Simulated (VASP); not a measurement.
# Quasiparticle energies of CuI (Marshite) in VASP, part 6 of 6

Wanted: how far GW moves the Kohn-Sham levels of CuI (Marshite). The cell is of the zinc-blende type, one of the forms listed for this formula. The start is a cell from a database of measured crystal structures.

VASP 6.6.1, plane waves and PAW; the level of theory is named at each step.

So far. Step 5 (evGW): GW takes the gap from 0.964 to 2.788 eV. That is +336 meV against evGW0 on LDA. The last pass still moved it by +70 meV. Spin-orbit coupling is left out. The value holds for 308 bands, ENCUTGW = 180 eV and this mesh, and isn't shown to be converged in them. Step 7 (Orbitals for another starting point): The run ends at a pressure of -4.50 GPa.

The database entry behind the starting cell differs from later determinations by our own check (about 0.15 % long (mineral sample)), so it need not match the best structure at ambient conditions.

**10. G0W0**

This step: G0W0 on HSE06; plane waves and PAW (I_GW, Cu_GW) (VASP 6.6.1).

One pass of GW corrects the levels to first order, with G and W from the starting orbitals.

File INCAR:

```
SYSTEM = CuI
PREC = Accurate
ENCUT = 440
ISMEAR = 0
SIGMA = 0.01
LREAL = .FALSE.
LHFCALC = .TRUE.
AEXX = 0.25
GGA = PE
HFSCREEN = 0.2
LASPH = .TRUE.
NBANDS = 308
PRECFOCK = Fast
ALGO = EVGW0
NELMGW = 1
ENCUTGW = 180
NOMEGA = 48
NBANDSGW = 20
LWAVE = .FALSE.
LCHARG = .FALSE.
```

File POSCAR:

```
CuI
1.0
    0.0000000000      3.0315000000      3.0315000000
    3.0315000000      0.0000000000      3.0315000000
    3.0315000000      3.0315000000      0.0000000000
I Cu
1 1
Direct
    0.0000000000      0.0000000000      0.0000000000
    0.7500000000      0.7500000000      0.7500000000
```

File KPOINTS:

```
Automatic mesh
0
Gamma
6 6 6
0 0 0
```

Potentials, in the order of the species: I_GW and Cu_GW (LDA family, release 64).

The run starts from files that an earlier step left in the folder.

Launch:

```
$ mpirun -np 4 vasp_std
```

The log of the run:

```text
[banner, memory and clock lines left out]
running    4 mpi-ranks, on    1 nodes
 distrk:  each k-point on    4 cores,    1 groups
 distr:  one band on    1 cores,    4 groups

 POSCAR found type information on POSCAR I Cu
 POSCAR found :  2 types and       2 ions
 [... a notice as in an earlier step ...]

 [... a notice as in an earlier step ...]

 LDA part: xc-table for (Slater+PW92), standard interpolation
 found WAVECAR, reading the header
 POSCAR, INCAR and KPOINTS ok, starting setup
 FFT: planning ... GRIDC
 FFT: planning ... GRID_SOFT
 FFT: planning ... GRID
 reading WAVECAR
 the WAVECAR file was read successfully
 initial charge from wavefunction
 available memory per node:    299.20 GB, setting MAXMEM to    306376

 The Fermi energy was updated, please check that it is located mid-gap
 values below the HOMO (VB) or above the LUMO (CB) will cause erroneous energies
 E-fermi :   4.3654

 calculate exact exchange contribution
 the WAVEDER file was read successfully
energies w=
    0.000    0.000    0.612    0.000    1.222    0.000    1.826    0.000
    2.424    0.000    3.013    0.000    3.592    0.000    4.161    0.000
    4.719    0.000    5.267    0.000    5.805    0.000    6.334    0.000
    6.856    0.000    7.372    0.000    7.883    0.000    8.391    0.000
    8.899    0.000    9.408    0.000    9.920    0.000   10.438    0.000
   10.965    0.000   11.504    0.000   12.057    0.000   12.628    0.000
   13.222    0.000   13.843    0.000   14.496    0.000   15.189    0.000
   15.927    0.000   16.721    0.000   17.581    0.000   18.521    0.000
   19.557    0.000   20.710    0.000   22.008    0.000   23.485    0.000
   25.189    0.000   27.181    0.000   29.550    0.000   32.419    0.000
   35.975    0.000   40.499    0.000   46.453    0.000   54.635    0.000
   66.567    0.000   85.540    0.000  120.265    0.000  203.800    0.000
 responsefunction array rank=     312
 LDA part: xc-table for (Slater+PW92), standard interpolation

 min. memory requirement per mpi rank    715.6 MB, per node   2862.2 MB

 allocating  12 responsefunctions rank=   312
 shmem allocating  48 responsefunctions rank=   312
 response function shared by NCSHMEM nodes    1
 Doing           12  frequencies on each core in blocks of           48
NQ=   1    0.0000    0.0000    0.0000,
|.........|.........|.........|.........|.........|.........|.........|.........
 performed       1359000 updates of chi_q(r,r)
 total number of BLAS operations       1025.15 Gflops
NQ=   2    0.1667    0.0000    0.0000,
|.........|.........|.........|.........|.........|.........|.........|.........
 performed       3556000 updates of chi_q(r,r)
 total number of BLAS operations       2714.51 Gflops
NQ=   3    0.3333    0.0000    0.0000,
|.........|.........|.........|.........|.........|.........|.........|.........
 performed       5753000 updates of chi_q(r,r)
 total number of BLAS operations       4317.79 Gflops
NQ=   4    0.5000    0.0000    0.0000,
|.........|.........|.........|.........|.........|.........|.........|.........
 performed       7654000 updates of chi_q(r,r)
 total number of BLAS operations       5705.34 Gflops
NQ=   5    0.1667    0.1667    0.0000,
|.........|.........|.........|.........|.........|.........|.........|.........
 performed       9851000 updates of chi_q(r,r)
 total number of BLAS operations       7319.27 Gflops
NQ=   6    0.3333    0.1667    0.0000,
|.........|.........|.........|.........|.........|.........|.........|.........
 performed      13107000 updates of chi_q(r,r)
 total number of BLAS operations       9743.06 Gflops
NQ=   7    0.5000    0.1667    0.0000,
|.........|.........|.........|.........|.........|.........|.........|.........
 performed      16363000 updates of chi_q(r,r)
 total number of BLAS operations      12198.75 Gflops
NQ=   8   -0.3333    0.1667    0.0000,
|.........|.........|.........|.........|.........|.........|.........|.........
 performed      19619000 updates of chi_q(r,r)
 total number of BLAS operations      14670.46 Gflops
NQ=   9   -0.1667    0.1667    0.0000,
|.........|.........|.........|.........|.........|.........|.........|.........
 performed      22481000 updates of chi_q(r,r)
 total number of BLAS operations      16773.01 Gflops
NQ=  10    0.3333    0.3333    0.0000,
|.........|.........|.........|.........|.........|.........|.........|.........
 performed      24678000 updates of chi_q(r,r)
 total number of BLAS operations      18462.36 Gflops
NQ=  11    0.5000    0.3333    0.0000,
|.........|.........|.........|.........|.........|.........|.........|.........
 performed      27934000 updates of chi_q(r,r)
 total number of BLAS operations      20854.47 Gflops
NQ=  12   -0.3333    0.3333    0.0000,
|.........|.........|.........|.........|.........|.........|.........|.........
 performed      30796000 updates of chi_q(r,r)
 total number of BLAS operations      23041.12 Gflops
NQ=  13    0.5000    0.5000    0.0000,
|.........|.........|.........|.........|.........|.........|.........|.........
 performed      32525000 updates of chi_q(r,r)
 total number of BLAS operations      24302.82 Gflops
NQ=  14    0.5000    0.3333    0.1667,
|.........|.........|.........|.........|.........|.........|.........|.........
 performed      36151000 updates of chi_q(r,r)
 total number of BLAS operations      27001.67 Gflops
NQ=  15   -0.3333    0.3333    0.1667,
|.........|.........|.........|.........|.........|.........|.........|.........
 performed      39580000 updates of chi_q(r,r)
 total number of BLAS operations      29537.12 Gflops
NQ=  16   -0.3333    0.5000    0.1667,
|.........|.........|.........|.........|.........|.........|.........|.........
 performed      42454000 updates of chi_q(r,r)
 total number of BLAS operations      31662.68 Gflops
 resolving degeneracies of screened two electron integrals

 calculate QP shifts <psi_nk| G(iteration)W_0 |psi_nk>: iteration 1
 entering main loop
```

It took 9.1 min on 4 MPI ranks of Intel Xeon 6975P-C (Granite Rapids), shared host; peak memory 3.2 GiB; 34 min of CPU time.

Parts of OUTCAR (step 10):

```text
   NELECT =      18.0000    total number of electrons

 E-fermi :   4.3654

 QP shifts <psi_nk| G(iteration)W_0 |psi_nk>: iteration 1
 for sc-GW calculations column KS-energies equals QP-energies in previous step
 and V_xc(KS)=  KS-energies - (<T + V_ion + V_H > + <T+V_H+V_ion>^1  + <V_x>^1)
 k-point   1 :       0.0000    0.0000    0.0000
  band No.  KS-energies  QP-energies   sigma(KS)   V_xc(KS)     V^pw_x(r,r')   Z            occupation Imag(sigma)
    ...
      6       0.5594       0.9243     -20.9222     -21.4501     -28.6719       0.6913       2.0000       0.0739
      7       3.0518       2.9187     -17.5426     -17.3692     -21.2737       0.7672       2.0000       0.0078
      8       3.0518       2.9187     -17.5426     -17.3692     -21.2737       0.7672       2.0000       0.0078
      9       3.0518       2.9187     -17.5426     -17.3692     -21.2737       0.7672       2.0000       0.0078
     10       5.6790       5.7492      -8.4927      -8.5781      -4.6723       0.8229       0.0000      -0.1097
     11       9.4511       9.5162      -8.6386      -8.7193      -4.6331       0.8071       0.0000      -0.0848
     12       9.4511       9.5162      -8.6386      -8.7193      -4.6331       0.8071       0.0000      -0.0848
     13       9.4511       9.5162      -8.6386      -8.7193      -4.6331       0.8071       0.0000      -0.0848
    ...

 k-point   2 :       0.1667    0.0000    0.0000
  band No.  KS-energies  QP-energies   sigma(KS)   V_xc(KS)     V^pw_x(r,r')   Z            occupation Imag(sigma)
    ...
      6       0.5510       0.9156     -20.8946     -21.4225     -28.6401       0.6907       2.0000       0.0744
      7       2.0044       2.0316     -18.2149     -18.2514     -23.1217       0.7433       2.0000       0.0257
      8       2.8289       2.6993     -17.4869     -17.3177     -21.3347       0.7652       2.0000       0.0102
      9       2.8289       2.6993     -17.4869     -17.3177     -21.3347       0.7652       2.0000       0.0102
     10       6.6049       6.6823      -8.8538      -8.9486      -4.9698       0.8163       0.0000      -0.1074
     11       9.4066       9.4409      -8.6924      -8.7350      -4.6963       0.8059       0.0000      -0.0974
     12       9.8190       9.8870      -8.7500      -8.8345      -4.6759       0.8042       0.0000      -0.0888
     13       9.8190       9.8870      -8.7500      -8.8345      -4.6759       0.8042       0.0000      -0.0888
    ...

[... 8 parts as in an earlier step ...]

[... 8 further parts left out ...]
```

This step gave:

| Quantity | Value |
| --- | --- |
| quasiparticle gap on the mesh | 2.831 eV |
| smallest direct quasiparticle gap on the mesh | 2.831 eV |
| gap of the starting orbitals on the mesh | 2.627 eV |

GW takes the gap from 2.627 to 2.831 eV. That is +662 meV against the one-shot pass on LDA. Spin-orbit coupling is left out. The value holds for 308 bands, ENCUTGW = 180 eV and this mesh, and isn't shown to be converged in them.

**11. Summary**

This step: GW series: evGW0 on LDA, evGW on LDA, G0W0 on HSE06; plane waves and PAW (VASP 6.6.1).

Derived from the runs above.

Cost is wall time times ranks on a shared host, with the step that makes the empty bands. GW runs:

```
        level  bands  ENCUTGW (eV)  NOMEGA  k mesh  starting gap (eV)  quasiparticle gap (eV)  direct gap (eV)  cost (core minutes)
 evGW0 on LDA    308           180      48   6x6x6             0.9642                   2.451            2.451                133.4
  evGW on LDA    308           180      48   6x6x6             0.9642                   2.788            2.788                130.2
G0W0 on HSE06    308           180      48   6x6x6              2.627                    2.83             2.83                166.6
```

**12. Results**

```json
{
  "evGW0 on LDA, 308 bands, ENCUTGW 180 eV, NOMEGA 48, mesh 6×6×6": "0.964 → 2.451 eV",
  "evGW on LDA, 308 bands, ENCUTGW 180 eV, NOMEGA 48, mesh 6×6×6": "0.964 → 2.788 eV",
  "G0W0 on HSE06, 308 bands, ENCUTGW 180 eV, NOMEGA 48, mesh 6×6×6": "2.627 → 2.831 eV"
}
```

evGW0 gives a quasiparticle gap of 2.451 eV on the mesh, 1.49 eV over the LDA gap on the same mesh. On mesh and path the starting valence top lies at Γ and the conduction bottom at Γ, so the starting gap is direct. Both points lie on the GW mesh. Over the final values of the levels run here the gap spans 2.45 to 2.83 eV. In evGW0 the first pass, which is the one-shot result, gives 2.169 eV and pass 4 gives 2.451 eV; the last pass changed the gap by +14 meV, so more passes would move it further. In evGW the first pass, which is the one-shot result, gives 2.169 eV and pass 4 gives 2.788 eV; the last pass changed the gap by +70 meV, so more passes would move it further. One-shot gaps: 2.169 eV from LDA and 2.830 eV from HSE06. The starting gaps span 1.66 eV and the one-shot gaps 0.66 eV. Bands, response cutoff and mesh weren't tested for convergence. The QPGW0 run ended without a result (timeout). In Cu_GW the d shell is in the valence without all the semicore s and p states of the same shell; those stay frozen in the core, and how far that moves the GW gap wasn't tested here. Spin-orbit coupling is left out; with I and Cu in the cell it can split or shift band edges, by an amount that depends on which atoms form them and isn't tested here. The given cell is kept, although it stands at -4.7 GPa at LDA and ENCUT = 440 eV, which holds the mismatch of the given cell with this functional and any basis-set error. Not tabulated here, as repeats of values shown or as unfit to read for their mesh, reference level or band range: eps2 curves (empty bands); eps1 curves and static values (empty bands); gaps (empty bands).

**A fault in the set-up: too few frequencies**

The main run discussed here is from an earlier part, so its input isn't shown above.

The frequency grid of the run of evGW0 on LDA for CuI with 308 bands and a gap of 2.451 eV drew no warning, which doesn't mean that it is fine enough. With NOMEGA = 48 and the range left to VASP, the grid reaches 200 eV, and near 10 eV its points lie 0.47 eV apart. Unless CSHIFT is set, fewer frequencies also mean a wider broadening of the response, and a wide broadening shifts the quasiparticle levels.

The cure is more frequencies, with the end of the grid's dense part (OMEGAMAX) set by hand. CSHIFT is fixed as well, or the broadening would change with every grid. After a fresh ground state and empty bands, the GW step runs with these changes:

```diff
-NOMEGA = 48
+NOMEGA = 384
+MAXMEM = 1400
+OMEGAMAX = 30
+CSHIFT = 0.2
```

MAXMEM only caps each rank's memory. Started by `mpirun -np 14 vasp_std`, it gives these band edges in OUTCAR:

```text
 k-point   1 :       0.0000    0.0000    0.0000
  band No. old QP-enery  QP-energies   sigma(KS)   T+V_ion+V_H  V^pw_x(r,r')   Z            occupation Imag(sigma)
    ...
      9       2.8802       2.8666     -17.8664      20.7274     -22.6391       0.7083       2.0000       0.0286
     10       5.2723       5.2727      -9.1738      14.4466      -5.2018       0.7835       0.0000      -0.0629
```

One finer run alone wouldn't show convergence, so it is part of a series:

| run | NOMEGA | OMEGAMAX (eV) | CSHIFT (eV) | spacing near 10 eV (eV) | gap (eV) | wall time |
| --- | --- | --- | --- | --- | --- | --- |
| first run | 48 | default | default | 0.47 | 2.451 | 33 min |
| the same again | 48 | default | default | 0.47 | 2.452 | 16 min |
| test | 192 | 30 | 0.4 | 0.30 | 2.448 | 30 min |
| test | 192 | 30 | 0.2 | 0.30 | 2.405 | 23 min |
| rerun | 384 | 30 | 0.2 | 0.15 | 2.406 | 42 min |
| test | 384 | 30 | 0.1 | 0.15 | 2.389 | 39 min |

Doubling the grid from 192 to 384 points moves the gap by 1 meV. Halving the broadening from 0.4 to 0.2 eV moves it by 43 meV, and halving it again by 17 meV. That leaves about 0.04 eV of doubt from the frequency integration. The first run was on 4 MPI ranks of Intel Xeon 6975P-C (Granite Rapids), shared host. The new runs used another build of VASP 6.6.1, on 14 MPI ranks of AMD EPYC (Zen 4) in a virtual machine, shared host.

Each of these GW runs was repeated in this way:

| run | first gap (eV) | rerun (eV) | change (eV) | NOMEGA | last doubling (eV) | wall time, on various hosts |
| --- | --- | --- | --- | --- | --- | --- |
| evGW0 on LDA | 2.451 | 2.406 | -0.045 | 48 → 384 | +0.001 | 33 min (4 ranks) → 42 min (14 ranks) |
| evGW on LDA | 2.788 | 2.771 | -0.016 | 48 → 384 | +0.009 | 32 min (4 ranks) → 31 min (14 ranks) |
| G0W0 on HSE06 (step 10) | 2.831 | 2.811 | -0.019 | 48 → 384 | 0.000 | 9.1 min (4 ranks) → 14 min (14 ranks) |

The gaps move by -0.045 to -0.016 eV. The reruns' values replace the first ones, but for the doubts below. Anything else that rests on VASP's first quasiparticle levels still carries the first grid's error. The reruns keep the bands, response cutoff and k mesh of the first, so they say nothing about convergence in those.

- EvGW on LDA. The last of its 4 passes still moves the gap by 0.07 eV, so it hasn't reached self-consistency.

[Lines on the potential files, build, host, timing and source positions are cut from VASP's logs without a mark.]

[Logs are printed without paths, hosts, clocks, repeated set-up lines and the standing remarks that a program may print on its own settings, such as how far it seeks lower states.]

[Hosts, paths, dates, database ids (printed as entryN), source tags and the programs' standing remarks are cut or masked in the printed files.]

[Pressures printed for these runs are not shown converged in the cutoff: they can be off by several GPa and have the wrong sign.]
